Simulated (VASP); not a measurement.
# Band-edge properties of Cu2O (Pn-3m), part 2 of 2

Aim: the gap of Cu2O, the masses at its band edges and their response to strain. The start is a cell from a database of measured crystal structures.

VASP 6.6.1, plane waves and PAW; the level of theory is named at each step.

So far, least gap on mesh and path (eV): step 3 (bands on a dense mesh) 0.491; step 6 (bands on the mesh of the strain series) 0.491; step 8 (bands of the strained cell, strain hydrostatic -0.5 %) 0.525; step 10 (bands of the strained cell, strain hydrostatic 0.5 %) 0.457.

The database entry behind the starting cell differs from later determinations by our own check (0.1 to 0.3 % short, probably kX units), so it need not match the best structure at ambient conditions.

## Step 12: Bands of the strained cell, strain along x -0.5 %

The input, INCAR:

```
SYSTEM = Cu2O
PREC = Accurate
ENCUT = 520
EDIFF = 1E-06
NELM = 100
ISMEAR = 0
SIGMA = 0.02
LREAL = .FALSE.
ALGO = Normal
GGA = PS
NBANDS = 44
LORBIT = 11
LWAVE = .FALSE.
LCHARG = .FALSE.
KPAR = 4
ISIF = 2
```

The input, POSCAR:

```
Cu2O
1.0
    4.2387000000      0.0000000000      0.0000000000
    0.0000000000      4.2600000000      0.0000000000
    0.0000000000      0.0000000000      4.2600000000
Cu O
4 2
Direct
    0.2500000000      0.2500000000      0.2500000000
    0.2500000000      0.7500000000      0.7500000000
    0.7500000000      0.7500000000      0.2500000000
    0.7500000000      0.2500000000      0.7500000000
    0.0000000000      0.0000000000      0.0000000000
    0.5000000000      0.5000000000      0.5000000000
```

The input, KPOINTS:

```
Automatic mesh
0
Gamma
6 6 6
0 0 0
```

The input, KPOINTS_OPT:

```
Line mode
16
Line-mode
Reciprocal
  0.00000000   0.00000000   0.00000000 GAMMA
  0.00000000   0.00000000   0.50000000 X

  0.00000000   0.00000000   0.50000000 X
  0.00000000   0.50000000   0.50000000 M

  0.00000000   0.50000000   0.50000000 M
  0.00000000   0.00000000   0.00000000 GAMMA

  0.00000000   0.00000000   0.00000000 GAMMA
  0.50000000   0.00000000   0.00000000 Z

  0.50000000   0.00000000   0.00000000 Z
  0.50000000   0.00000000   0.50000000 R

  0.50000000   0.00000000   0.50000000 R
  0.50000000   0.50000000   0.50000000 A

  0.50000000   0.50000000   0.50000000 A
  0.50000000   0.00000000   0.00000000 Z

  0.00000000   0.00000000   0.50000000 X
  0.50000000   0.00000000   0.50000000 R

  0.00000000   0.50000000   0.50000000 M
  0.50000000   0.50000000   0.50000000 A
```

Potentials, in the order of the species: Cu and O (PBE family, release 64).

Started as:

```bash
$ mpirun -np 4 vasp_std
```

The job ended after 53 s (4 MPI ranks of AMD EPYC 9R45, shared host; peak memory 1.1 GiB; 3.5 min of CPU time).

Electronic bands along the path, in eV, zero at the valence-band top; v1 is the highest filled band, c1 the lowest empty one:

```tsv
point	v4	v3	v2	v1	c1	c2	c3	c4
Γ	-1.59	-0.01	-0.01	0.00	0.49	1.13	1.17	7.89
0.47 of the way	-1.59	-1.31	-0.14	-0.14	0.96	1.98	2.47	7.13
X	-1.21	-1.21	-0.41	-0.41	2.23	2.23	4.17	4.17
0.53 of the way	-1.26	-1.26	-0.57	-0.57	2.17	2.17	3.84	3.84
M	-1.22	-1.22	-0.68	-0.68	1.85	1.85	3.82	3.82
0.53 of the way	-1.54	-1.23	-0.57	-0.26	1.34	2.46	3.01	5.59
Γ	-1.59	-0.01	-0.01	0.00	0.49	1.13	1.17	7.89
0.47 of the way	-1.59	-1.29	-0.15	-0.15	0.96	1.95	2.50	7.16
Z	-1.21	-1.21	-0.42	-0.42	2.23	2.23	4.17	4.17
0.53 of the way	-1.26	-1.26	-0.57	-0.57	2.17	2.17	3.84	3.84
R	-1.22	-1.22	-0.67	-0.67	1.85	1.85	3.82	3.82
0.47 of the way	-1.00	-1.00	-0.88	-0.61	1.67	3.31	3.32	3.34
A	-1.03	-0.58	-0.58	-0.58	2.37	2.37	2.40	4.86
0.47 of the way	-1.24	-1.08	-0.76	-0.59	2.28	2.93	2.95	4.46
Z	-1.21	-1.21	-0.42	-0.42	2.23	2.23	4.17	4.17
jump to X	-1.21	-1.21	-0.41	-0.41	2.23	2.23	4.17	4.17
0.47 of the way	-1.26	-1.26	-0.54	-0.54	2.22	2.22	3.88	3.88
R	-1.22	-1.22	-0.67	-0.67	1.85	1.85	3.82	3.82
jump to M	-1.22	-1.22	-0.68	-0.68	1.85	1.85	3.82	3.82
0.47 of the way	-1.00	-1.00	-0.88	-0.62	1.68	3.32	3.32	3.32
A	-1.03	-0.58	-0.58	-0.58	2.37	2.37	2.40	4.86
```

Of the projections kept (Cu, O), the largest for each band there; the rest of the weight can lie on other orbitals:

```tsv
point	v4	v3	v2	v1	c1	c2	c3	c4
Γ	Cu 1.00	Cu 0.86	Cu 0.86	Cu 0.86	Cu 0.87	Cu 1.00	Cu 1.00	Cu 0.63
X	Cu 0.84	Cu 0.84	Cu 0.87	Cu 0.87	Cu 0.64	Cu 0.64	Cu 1.00	Cu 1.00
M	Cu 0.84	Cu 0.84	Cu 0.87	Cu 0.87	Cu 0.88	Cu 0.88	Cu 0.51	Cu 0.51
Γ	Cu 1.00	Cu 0.86	Cu 0.86	Cu 0.86	Cu 0.87	Cu 1.00	Cu 1.00	Cu 0.63
Z	Cu 0.84	Cu 0.84	Cu 0.87	Cu 0.87	Cu 0.64	Cu 0.64	Cu 1.00	Cu 1.00
R	Cu 0.84	Cu 0.84	Cu 0.87	Cu 0.87	Cu 0.88	Cu 0.88	Cu 0.51	Cu 0.51
```

Between step 6 and this run (strain along x -0.5 %) the value for the least gap on mesh and path moves from 0.491 eV to 0.494 eV.

## Step 13: Strained cell, atoms relaxed, strain along x 0.5 %

Changes to INCAR since step 12:

```diff
@@ -10,3 +10,3 @@
 GGA = PS
-NBANDS = 44
+NBANDS = 34
 LORBIT = 11
@@ -15,2 +15,5 @@
 KPAR = 4
+IBRION = 2
+NSW = 30
 ISIF = 2
+EDIFFG = -0.003
```

Changes to POSCAR since step 12:

```diff
@@ -2,3 +2,3 @@
 1.0
-    4.2387000000      0.0000000000      0.0000000000
+    4.2813000000      0.0000000000      0.0000000000
     0.0000000000      4.2600000000      0.0000000000
```

KPOINTS is that of step 12.

Started as:

```bash
$ mpirun -np 4 vasp_std
```

It took 15 s on 4 MPI ranks; peak memory 0.82 GiB.

The forces vanish from the start, and no atom moves.

## Step 14: Bands of the strained cell, strain along x 0.5 %

Changes to INCAR since step 13:

```diff
@@ -10,3 +10,3 @@
 GGA = PS
-NBANDS = 34
+NBANDS = 44
 LORBIT = 11
@@ -15,5 +15,2 @@
 KPAR = 4
-IBRION = 2
-NSW = 30
 ISIF = 2
-EDIFFG = -0.003
```

POSCAR is that of step 13.

KPOINTS is that of step 13.

KPOINTS_OPT is that of step 12.

Started as:

```bash
$ mpirun -np 4 vasp_std
```

The job ended after 53 s (4 MPI ranks; peak memory 1.1 GiB; 3.5 min of CPU time).

The electronic bands at the labelled points (eV, zero at the valence-band top; v1 is the highest filled band, c1 the lowest empty one):

```tsv
point	v4	v3	v2	v1	c1	c2	c3	c4
Γ	-1.56	-0.01	0.00	0.00	0.48	1.17	1.21	7.81
0.47 of the way	-1.56	-1.27	-0.14	-0.13	0.94	1.99	2.49	7.14
X	-1.18	-1.18	-0.41	-0.41	2.21	2.21	4.18	4.18
0.53 of the way	-1.24	-1.24	-0.56	-0.56	2.16	2.16	3.85	3.85
M	-1.20	-1.20	-0.66	-0.66	1.85	1.85	3.81	3.81
0.53 of the way	-1.51	-1.19	-0.55	-0.26	1.32	2.45	3.03	5.60
Γ	-1.56	-0.01	0.00	0.00	0.48	1.17	1.21	7.81
0.53 of the way	-1.52	-1.46	-0.17	-0.17	1.07	2.23	2.60	6.72
Z	-1.18	-1.18	-0.40	-0.40	2.21	2.21	4.18	4.18
0.47 of the way	-1.23	-1.23	-0.53	-0.53	2.20	2.20	3.88	3.88
R	-1.20	-1.20	-0.66	-0.66	1.85	1.85	3.80	3.80
0.47 of the way	-0.98	-0.98	-0.86	-0.60	1.69	3.30	3.31	3.34
A	-1.02	-0.57	-0.57	-0.57	2.38	2.41	2.41	4.82
0.53 of the way	-1.31	-1.11	-0.68	-0.57	2.27	2.77	3.13	4.41
Z	-1.18	-1.18	-0.40	-0.40	2.21	2.21	4.18	4.18
jump to X	-1.18	-1.18	-0.41	-0.41	2.21	2.21	4.18	4.18
0.53 of the way	-1.24	-1.24	-0.56	-0.56	2.16	2.16	3.84	3.84
R	-1.20	-1.20	-0.66	-0.66	1.85	1.85	3.80	3.80
jump to M	-1.20	-1.20	-0.66	-0.66	1.85	1.85	3.81	3.81
0.53 of the way	-0.91	-0.91	-0.90	-0.59	1.77	3.17	3.17	3.54
A	-1.02	-0.57	-0.57	-0.57	2.38	2.41	2.41	4.82
```

Of the projections kept (Cu, O), the largest for each band there; the rest of the weight can lie on other orbitals:

(Unchanged from step 12.)

For the least gap on mesh and path, step 6 gave 0.491 eV; this run, with strain along x 0.5 %, gives 0.475 eV.

## Step 15: Deformation of the gap

This step: gap under strain, PBEsol; plane waves and PAW (VASP 6.6.1).

The slopes are differences of the gaps above.

This step runs nothing: it gathers the runs above.

Linear strain along the axis, or along all three, without spin-orbit coupling; gaps are the least on mesh and path; a direction without two finished runs is left out; the two slopes differ by curvature, or where strain splits an edge or moves it to another point. Gap under strain:

```tsv
strain	gap at -0.5 % (eV)	gap unstrained (eV)	gap at +0.5 % (eV)	slope under compression (eV per unit strain)	slope under tension (eV per unit strain)
hydrostatic	0.5255	0.4907	0.4572	-6.96	-6.7
along x	0.4938	0.4907	0.4752	-0.62	-3.1
```

## Step 16: Orbitals for bands with HSE06

This step: PBE; plane waves and PAW (Cu, O) (VASP 6.6.1).

The hybrid starts from PBE orbitals, which saves many expensive cycles.

The input, INCAR:

```
SYSTEM = Cu2O
PREC = Accurate
ENCUT = 520
EDIFF = 1E-05
NELM = 100
ISMEAR = 0
SIGMA = 0.02
LREAL = .FALSE.
ALGO = Normal
GGA = PE
NBANDS = 34
LORBIT = 11
LWAVE = .TRUE.
LCHARG = .FALSE.
KPAR = 4
```

Changes to POSCAR since step 14:

```diff
@@ -2,3 +2,3 @@
 1.0
-    4.2813000000      0.0000000000      0.0000000000
+    4.2600000000      0.0000000000      0.0000000000
     0.0000000000      4.2600000000      0.0000000000
```

The input, KPOINTS:

```
Automatic mesh
0
Gamma
4 4 4
0 0 0
```

Started as:

```bash
$ mpirun -np 4 vasp_std
```

Wall time 5.6 s (4 MPI ranks); peak memory 0.63 GiB; 20 s of CPU time.

A gap read on the k-mesh alone can miss the band edges.

This step gave:

| Item | Value |
| --- | --- |
| bands | 34 |
| irreducible k-points | 10 |
| symmetry operations | 48 |
| free energy (TOTEN) | -27.21 eV |
| Fermi energy | 4.880 eV |
| pressure | 4.381 GPa |
| gap on the k-mesh | 0.5180 eV |
| least direct gap on the k-mesh | 0.5180 eV |

At this level the gap is 0.52 eV on the k-mesh of the self-consistent run, which can miss the band edges.

## Step 17: Bands with HSE06

This step: HSE06; plane waves and PAW (Cu, O) (VASP 6.6.1).

A quarter of screened exact exchange corrects much of the semilocal gap error; its cost forces a coarser mesh.

The input, INCAR:

```
SYSTEM = Cu2O
PREC = Accurate
ENCUT = 520
EDIFF = 1E-06
NELM = 100
ISMEAR = 0
SIGMA = 0.02
LREAL = .FALSE.
ALGO = Normal
LHFCALC = .TRUE.
AEXX = 0.25
GGA = PE
HFSCREEN = 0.2
LASPH = .TRUE.
NBANDS = 34
PRECFOCK = Fast
LORBIT = 11
LWAVE = .FALSE.
LCHARG = .FALSE.
KPAR = 4
ISIF = 2
```

POSCAR is that of step 16.

KPOINTS is that of step 16.

The input, KPOINTS_OPT:

```
Line mode
8
Line-mode
Reciprocal
  0.00000000   0.00000000   0.00000000 GAMMA
  0.00000000   0.50000000   0.00000000 X

  0.00000000   0.50000000   0.00000000 X
  0.50000000   0.50000000   0.00000000 M

  0.50000000   0.50000000   0.00000000 M
  0.00000000   0.00000000   0.00000000 GAMMA

  0.00000000   0.00000000   0.00000000 GAMMA
  0.50000000   0.50000000   0.50000000 R

  0.50000000   0.50000000   0.50000000 R
  0.00000000   0.50000000   0.00000000 X

  0.50000000   0.50000000   0.00000000 M
  0.50000000   0.50000000   0.50000000 R
```

The WAVECAR or CHGCAR of an earlier step is read.

Started as:

```bash
$ mpirun -np 4 vasp_std
```

Elapsed: 36 min, on 4 MPI ranks; peak memory 1.3 GiB; 2.4 h of CPU time.

Numbers from this step:

```
SCF cycles                        : 11
free energy (TOTEN)               : -31.71 eV
Fermi energy                      : 3.917 eV
pressure                          : 2.619 GPa
least gap on mesh and path        : 2.042 eV
least direct gap on mesh and path : 2.042 eV
```

Electronic bands along the path, in eV, zero at the valence-band top; v1 is the highest filled band, c1 the lowest empty one:

```tsv
point	v4	v3	v2	v1	c1	c2	c3	c4
Γ	-2.27	0.00	0.00	0.00	2.04	2.52	2.52	10.12
0.43 of the way	-2.27	-1.21	-0.10	-0.10	2.47	3.21	3.76	9.10
X	-1.73	-1.73	-0.32	-0.32	3.85	3.85	5.67	5.67
0.57 of the way	-1.79	-1.79	-0.56	-0.56	3.72	3.72	5.48	5.48
M	-1.76	-1.76	-0.70	-0.70	3.40	3.40	5.53	5.53
0.57 of the way	-2.11	-1.34	-0.56	-0.19	2.82	3.80	4.33	7.62
Γ	-2.27	0.00	0.00	0.00	2.04	2.52	2.52	10.12
0.57 of the way	-1.79	-1.04	-1.04	-0.55	3.67	4.65	4.65	6.00
R	-0.91	-0.77	-0.77	-0.77	3.86	3.86	3.86	6.83
0.57 of the way	-1.84	-1.57	-0.62	-0.56	3.84	4.37	4.68	6.14
X	-1.73	-1.73	-0.32	-0.32	3.85	3.85	5.67	5.67
jump to M	-1.76	-1.76	-0.70	-0.70	3.40	3.40	5.53	5.53
0.43 of the way	-1.36	-1.36	-0.76	-0.75	3.12	4.87	4.98	4.98
R	-0.91	-0.77	-0.77	-0.77	3.86	3.86	3.86	6.83
```

Of the projections kept (Cu, O), the largest for each band there; the rest of the weight can lie on other orbitals:

```tsv
point	v4	v3	v2	v1	c1	c2	c3	c4
Γ	Cu 1.00	Cu 0.86	Cu 0.86	Cu 0.86	Cu 0.86	Cu 1.00	Cu 1.00	Cu 0.64
X	Cu 0.79	Cu 0.79	Cu 0.86	Cu 0.86	Cu 0.65	Cu 0.65	Cu 1.00	Cu 1.00
M	Cu 0.79	Cu 0.79	Cu 0.86	Cu 0.86	Cu 0.89	Cu 0.89	Cu 0.53	Cu 0.53
Γ	Cu 1.00	Cu 0.86	Cu 0.86	Cu 0.86	Cu 0.86	Cu 1.00	Cu 1.00	Cu 0.64
R	Cu 0.98	Cu 0.91	Cu 0.91	Cu 0.91	Cu 0.57	Cu 0.57	Cu 0.57	Cu 0.65
X	Cu 0.79	Cu 0.79	Cu 0.86	Cu 0.86	Cu 0.65	Cu 0.65	Cu 1.00	Cu 1.00
```

At this level the gap is 2.04 eV.

The path shows a direct gap of 2.04 eV (valence top at Γ, conduction bottom at Γ).

## Step 18: What came out

| Quantity | Value |
| --- | --- |
| gap, PBEsol | 0.491 eV |
| gap, HSE06 without spin-orbit coupling | 2.04 eV |
| electron masses, over the table's valid entries | 0.93 to 0.93 electron masses |
| hole masses, over the table's valid entries | 0.14 to 3.3 electron masses |
| mean electronic dielectric constant (mesh untested; at a direct gap this small it can come out too large) | 9.97 |

What this shows: In this Pn-3m structure the PBEsol gap is 0.49 eV and direct. HSE06, on a coarser mesh, gives 2.04 eV, 1.55 eV more. The masses of the two step lengths differ by up to 2 %, so the edges with valid masses are near parabolic there; other directions were not tested. The valence top is degenerate by symmetry; spin-orbit coupling, left out here, would split off part of it and change the hole masses, little for light elements. The strain series leaves spin-orbit coupling out, which changes how the degenerate or nearly degenerate top splits under uniaxial strain, so those slopes would differ with it. Stretching all axes by 0.5 % moves the gap by -34 meV. Where a small direct gap sets a mass, a semilocal functional that makes the gap too small makes the mass too light; phonons, excitons and temperature are left out.

Calculation against experiment:

```
                  quantity  measured           PBEsol            HSE06
band gap (direct gap) (eV)      2.17  0.49 (-1.68 eV)  2.04 (-0.13 eV)
```

Measured values from arxiv:2103.03167 (2021).

How well it matches: For the band gap, of the levels listed nearest comes HSE06 (-0.13 eV, good agreement) and farthest PBEsol (-1.68 eV, a clear miss). Zero-point and thermal motion shift the measured gap.

## Correction: LASPH was left off and too coarse a k mesh for the dielectric tensor

The input and log of the run discussed here aren't shown above.

The input of the phonon run of Cu2O at PBEsol doesn't set LASPH, which is off by default. Inside the PAW spheres, exchange and correlation then miss part of what the density's non-spherical shape contributes. That usually matters most for d and f shells, such as those of Cu, and VASP doesn't warn of it.

The dielectric tensor of the same run comes from a 6×6×6 mesh. It converges far more slowly with the k mesh than the energy does, because the transitions with the least energy weigh most and often lie in a small part of the zone. VASP doesn't warn of that, so only denser meshes can show it.

The rerun turns LASPH on and has a denser mesh (without the modes, to save time). Changes to INCAR:

```diff
-IBRION = 8
+LASPH = .TRUE.
```

KPOINTS:

```
Automatic mesh
0
Gamma
18 18 18
0 0 0
```

VASP rounds the bands to 36 for these ranks. The runs of the test:

| run | LASPH | k mesh | ε∞ xx | wall time |
| --- | --- | --- | --- | --- |
| first run | off | 6×6×6 | 9.969 | 3.1 min |
| the same again | off | 6×6×6 | 9.969 | 87 s |
| test | on | 9×9×9 | 9.402 | 1.8 min |
| test | on | 12×12×12 | 9.286 | 3.6 min |
| rerun | on | 18×18×18 | 9.247 | 8.7 min |

The last two rows agree within 0.039 in ε∞, so these results are converged in these settings to about that. The first run was on 4 MPI ranks of AMD EPYC 9R45 (Zen 5), shared host. The new runs used another build of VASP 6.6.1, on 16 MPI ranks of AMD EPYC (Zen 4) in a virtual machine, shared host.

ε∞ xx goes from 9.969 to 9.247 (-7.2 %). The new values replace the first ones. The other numbers above are still those of the first settings.

[Lines on the potential files, build, host, timing and source positions are cut from VASP's logs without a mark.]

[Logs are printed without paths, hosts, clocks, repeated set-up lines and the standing remarks that a program may print on its own settings, such as how far it seeks lower states.]

[Hosts, paths, dates, database ids (printed as entryN), source tags and the programs' standing remarks are cut or masked in the printed files.]

[In band tables of VASP the shares of atoms and orbitals are scaled to a sum of 1 inside the atoms' spheres.]

[Gaps and slopes under strain along one axis are those of the sampled path and mesh points; where strain splits equal valleys, another of them can be the edge.]
